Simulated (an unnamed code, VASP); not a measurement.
# SiC (Moissanite 3C) in two plane-wave programs, part 2 of 2

Wanted: the spread between two codes on one cell, functional and k mesh.

VASP 6.6.1 and the unnamed code.

So far: The structure; VASP: G0W0 gap, PBE.

## (3) the unnamed code: G0W0 gap, PBE

Level of this step: the unnamed code beside VASP: G0W0 on Kohn-Sham DFT, plane waves, PBE, G0W0 (unnamed code).

The unnamed code runs on its default PAW (the set named soft_2) files.

The same cell, functional and mesh now go to the unnamed code, which takes its cutoff from its data sets.

input.yaml reads:

```yaml
crystal:
  lattice:
    - [0.0, 2.179, 2.179]
    - [2.179, 0.0, 2.179]
    - [2.179, 2.179, 0.0]
  atoms:
    - { symbol: Si, position: [0.0, 0.0, 0.0] }
    - { symbol: C, position: [0.75, 0.75, 0.75] }
hamiltonian:
  xc: pbe
  pseudopotentials: { kind: paw }
kpoints:
  mp_grid: { grid: [4, 4, 4] }
scf:
  occupations: { method: fixed }
gw:
  n_empty_bands: 36
  ecut_chi: 200.0
  qp_bands: [v2, c2]
  qp_kpoints: band_edges
  screening: { model: contour_deformation }
```

Launch:

```bash
dft run input.yaml --threads 4 --pin off --max-ram 9216MiB --backend cpu --events-out ev --progress --plain --runs-dir out
```

Numbers of over 12 decimals in the logs are rounded to 6 here.

Log:

```text
Engine: dft, x86_64-unknown-linux-gnu
Pseudopotentials: kind: paw
Pseudopotential: Si, paw, valence charge 4, recommended cutoff 420 eV (normal), Si.paw
Pseudopotential: C, paw, valence charge 4, recommended cutoff 420 eV (normal), C.paw
Functional definition: PBE
  parameter kappa = 0.804
  parameter beta = 0.066725
  exchange = pbe_x(kappa = kappa, mu = beta*pi^2/3)
  correlation = pbe_c(beta = beta)
Crystal: 2 atoms, lattice volume = 20.692 Å³
Basis set: ecut = 420 eV, 411 PW (Γ)
Bands: 8, of which v1, the nominal top of the filled ones, is band 4 counted from 1 (3 counted from 0)
Symmetry: 24 space group operations
Space group: F-43m (ITA 216), of the structure as read, at distance tolerance 2.7e-5 Å
k-points: 8 of 64 (time reversal used)
Non-local potential: Si, projectors of the file, l = 0: 2, l = 1: 2, l = 2: 2
Non-local potential: C, projectors of the file, l = 0: 2, l = 1: 2, l = 2: 1
PAW form: soft (Blöchl's): semilocal exchange-correlation on the pseudo side does not see the compensation charge
PAW one-centre angular grid: Si, 110 points (default); XC on 64 Gauss nodes
PAW one-centre angular grid: C, 110 points (default); XC on 64 Gauss nodes
Initial density: superposition of atomic densities (neutral atoms: chi_scale 0, normalization atom), corrected by the library's trained network
Initial wavefunctions: pseudopotential atomic-orbital guess
Functional: x = pbe(κ = 0.804, μ = 0.219515), c = pbe(β = 0.066725)
SCF iter   1: F=—  HF=-887.031302 eV  |F-HF|=—  |Δ(HF+E_count)|=         —  Δρ=2.20e-3  dr2=1.06e-3  ethr=1.77e-3  ⟨swp⟩=4.6  Hψ=450  notcnv=0  defer=11
preconditioner: auto → none  [insulator: Δε(μ)=1.336 eV  Ē_g=13.968 eV  n_scr=0 (ndim 8)  ℏωp=23.1 eV  f_vac=0.000  ε∞_Penn≈3.7]
SCF iter   2: F=—  HF=-887.031218 eV  |F-HF|=—  |Δ(HF+E_count)|=   8.45e-5  Δρ=7.71e-4  dr2=6.56e-5  ethr=1.33e-5  ⟨swp⟩=2.6  Hψ=174  notcnv=0  defer=12
SCF iter   3: F=—  HF=-887.031253 eV  |F-HF|=—  |Δ(HF+E_count)|=   3.52e-5  Δρ=3.33e-4  dr2=1.17e-5  ethr=8.20e-7  ⟨swp⟩=2.0  Hψ=89  notcnv=0  defer=8
SCF iter   4: F=—  HF=-887.031267 eV  |F-HF|=—  |Δ(HF+E_count)|=   1.46e-5  Δρ=3.80e-5  dr2=1.32e-7  ethr=1.47e-7  ⟨swp⟩=2.5  Hψ=98  notcnv=0  defer=12
iter 5 did not close the SCF: its close was put off for the readings that it lacked (scf_convergence_deferred on its scf_iter line)
SCF iter   5: F=-887.031268 eV  HF=-887.031268 eV  |F-HF|=3.25e-9  |Δ(HF+E_count)|=   1.89e-7  Δρ=5.44e-6  dr2=6.09e-9  ethr=1.65e-9  ⟨swp⟩=2.0  Hψ=93  notcnv=0  defer=13
SCF iter   6: F=-887.031268 eV  HF=-887.031268 eV  |F-HF|=1.52e-11  |Δ(HF+E_count)|=  6.27e-10  Δρ=3.47e-7  dr2=9.90e-12  ethr=7.61e-11  ⟨swp⟩=3.1  Hψ=315  notcnv=0
SCF 1 converged in 6 iterations: F = -887.031268 eV  dr2 = 9.90e-12
  greatest PAW one-centre occupation: 0.640 electrons in one spin orbital (limit 2), on the C atom at site 1 (counted from 0), in its partial waves of l = 0
NSCF: frozen V_eff on 8 k-points
G₀W₀ screening: q 1/8
G₀W₀ screening: q 2/8 (q-point 5)
G₀W₀ screening: q 3/8 (q-point 6)
G₀W₀ screening: q 4/8 (q-point 2)
G₀W₀ screening: q 5/8 (q-point 4)
G₀W₀ screening: q 6/8 (q-point 8)
G₀W₀ screening: q 7/8 (q-point 3)
G₀W₀ screening: q 8/8 (q-point 7)
G₀W₀ self-energy: k 1/6
G₀W₀ self-energy: k 2/6
G₀W₀ self-energy: k 3/6
G₀W₀ self-energy: k 4/6
G₀W₀ self-energy: k 5/6
G₀W₀ self-energy: k 6/6
NSCF: frozen V_eff on 1 k-points
SCF converged after 6 iterations
Free energy (F): -887.031268 eV
Harris-Foulkes:  -887.031268 eV  (|F-HF|=1.52e-11)
Internal energy: -887.031268 eV  (E = F + TS)
E sigma→0 (E₀):  -887.031268 eV
Fermi energy:    9.537810 eV
--- Per-component energies (eV) ---
  E_band       = 29.141544
  E_kinetic    = 136.315005
  E_local      = -104.984270  (includes V_loc(G=0)·N_el)
  E_nonlocal   = 51.702193
  E_hartree    = 32.406278
  E_xc         = -105.516794
  E_vxc        = -109.393517  (∫ρ·V_xc dr)
  E_paw        = -612.169911  (= ΣΔE_a)
  E_vpaw       = -9.310426  (= ΣTr[D̂ρ^β])
  E_aug_tail   = 0.000011  (compensation charges beyond the density's cutoff)
  E_ewald      = -284.783780
  E_smearing   = -0.000000  (= −TS)
  E_closure    = -0.000000  (closes the sum)
  Σ components = -887.031268   (vs F -887.031268, Δ=0.00e0)
--- Band table (eV; the first three rows and the last of 8) ---
  k-point 0: bands = ["-5.8924", "9.5378", "9.5378", "9.5378", "15.7416", "16.7971", "16.7971", "16.7971"]
  k-point 1: bands = ["-4.6946", "5.2274", "8.9277", "8.9277", "15.4893", "17.3990", "17.3990", "18.8684"]
  k-point 2: bands = ["-2.3139", "0.9688", "8.4787", "8.4787", "14.9360", "16.7158", "16.7158", "19.5600"]
  k-point 7: bands = ["-0.6209", "2.4833", "4.5270", "4.8219", "14.7210", "18.9315", "18.9747", "19.2724"]
--- G₀W₀: contour deformation, 6 samples at zero and on the imaginary axis and 2 off it, 64 q-points, 36 empty bands' worth ---
  eigenvalues of the whole cell's RPA ε∞ on this k-mesh (on a slab, of 1 + 4πα/V) = 8.8754, 8.8754, 8.8754; static W/v taken at q = 0 is 0.112670
  bands read: the sum over 40 bands ends inside a degenerate multiplet in 3 slots, whose members it reads at an even weight; the widest, k=0: bands 39 to 41 (counted from 1) at 2/3 each
  gw.qp_kpoints: band_edges: 6 of 8 stored k-points solved, in 1 pass; an edge of the gap read off the rows below is read off those points alone
    valence top: of the k-points left out ik 5 came nearest to being solved in a further pass, in band 4 (counted from 1, as in the quasiparticle table): it holds the edge there only if its correction is more favourable than any solved in that band by at least 1.190 eV; those differ by 0.273 eV
    conduction bottom: of the k-points left out ik 7 came nearest to being solved in a further pass, in band 5 (counted from 1, as in the quasiparticle table): it holds the edge there only if its correction is more favourable than any solved in that band by at least 3.871 eV; those differ by 0.352 eV
    ik  band        ε_KS         Σx   Σc(E_QP)       V_xc       Z   E_QP_lin       E_QP  E_QP is
     0     3      9.5378   -18.5505     2.4950   -15.7282  0.7898     9.2098     9.2106  root
     0     4      9.5378   -18.5505     2.4950   -15.7282  0.7898     9.2098     9.2106  root
     0     5     15.7416    -9.4479    -5.2444   -15.4053  0.7808    16.4601    16.4546  root
     0     6     16.7971    -7.9663    -5.0962   -13.8470  0.7972    17.5874    17.5816  root
     1     3      8.9277   -18.6211     2.6241   -15.6151  0.7878     8.5447     8.5458  root
     1     4      8.9277   -18.6211     2.6241   -15.6151  0.7878     8.5447     8.5458  root
     1     5     15.4893    -8.7076    -4.9686   -14.3815  0.7972    16.1990    16.1946  root
     1     6     17.3990    -7.3770    -5.2813   -13.4445  0.7918    18.1910    18.1852  root
     2     3      8.4787   -18.8069     2.7778   -15.6050  0.7854     8.0532     8.0546  root
     2     4      8.4787   -18.8069     2.7778   -15.6050  0.7854     8.0532     8.0546  root
     2     5     14.9360    -8.9775    -4.8336   -14.5134  0.8010    15.6425    15.6383  root
     2     6     16.7158    -6.6900    -5.0840   -12.4855  0.7999    17.4320    17.4273  root
     3     3      7.5922   -18.4974     2.9471   -15.0449  0.7816     7.0846     7.0868  root
     3     4      7.5922   -18.4974     2.9471   -15.0449  0.7816     7.0846     7.0868  root
     3     5     13.5448    -7.2798    -4.5711   -12.3734  0.8099    14.0693    14.0672  root
     3     6     15.8404    -7.0237    -4.8753   -12.5804  0.8056    16.5256    16.5218  root
     4     3      5.5619   -18.4053     3.3928   -14.4078  0.7641     4.9523     4.9573  root
     4     4      7.2162   -18.6412     3.0729   -15.0347  0.7788     6.6798     6.6826  root
     4     5     13.2224    -6.9547    -4.4624   -11.9235  0.8117    13.7307    13.7288  root
     4     6     17.4806    -7.6426    -5.1679   -13.6141  0.7906    18.2902    18.2843  root
     6     3      6.3336   -18.7484     3.3575   -14.7911  0.7712     5.7296     5.7338  root
     6     4      6.3336   -18.7484     3.3575   -14.7911  0.7712     5.7296     5.7338  root
     6     5     10.8502    -6.9306    -4.0335   -11.3253  0.8166    11.2121    11.2114  root
     6     6     13.8192    -7.2836    -4.4462   -12.2968  0.8194    14.3883    14.3862  root
```

Elapsed: 0.77 s, on 4 threads of Intel Xeon 6975P-C (Granite Rapids), shared host; peak memory 0.34 GiB.

## (4) Side by side

Known differences besides the potentials themselves: the two programs' PAW sets differ in cores and partial waves; the cutoff is 420 eV in the unnamed code and 440 eV in VASP; VASP leaves aspherical gradient terms in its spheres out (LASPH is not set), the unnamed code keeps them; the unnamed code integrates over frequency by contour deformation, VASP on a grid of NOMEGA points. Total energies have different zeros and are not compared.

The two programs side by side:

```tsv
quantity	unnamed code	VASP	difference
G0W0 gap on the mesh (eV)	2.00	2.01	-0.01
PBE gap under it (eV)	1.31	1.30	+0.01
```

## (5) Summary of results

- difference in G0W0 gap on the mesh (G0W0 gap, PBE): -0.0060 eV

**Reading.** The difference in G0W0 gap on the mesh is -0.0060 eV (G0W0 gap, PBE), within the 0.15 eV picked in this series as the mark of a large difference. Such differences can come from data sets, numerical settings and the points named under the comparisons, not from the functional's error against experiment.

[Lines on the potential files, build, host, timing and source positions are cut from VASP's logs without a mark.]

[Logs are printed without paths, hosts, clocks, repeated set-up lines and the standing remarks that a program may print on its own settings, such as how far it seeks lower states.]

[Hosts, paths, dates, database ids (printed as entryN), source tags and the programs' standing remarks are cut or masked in the printed files.]
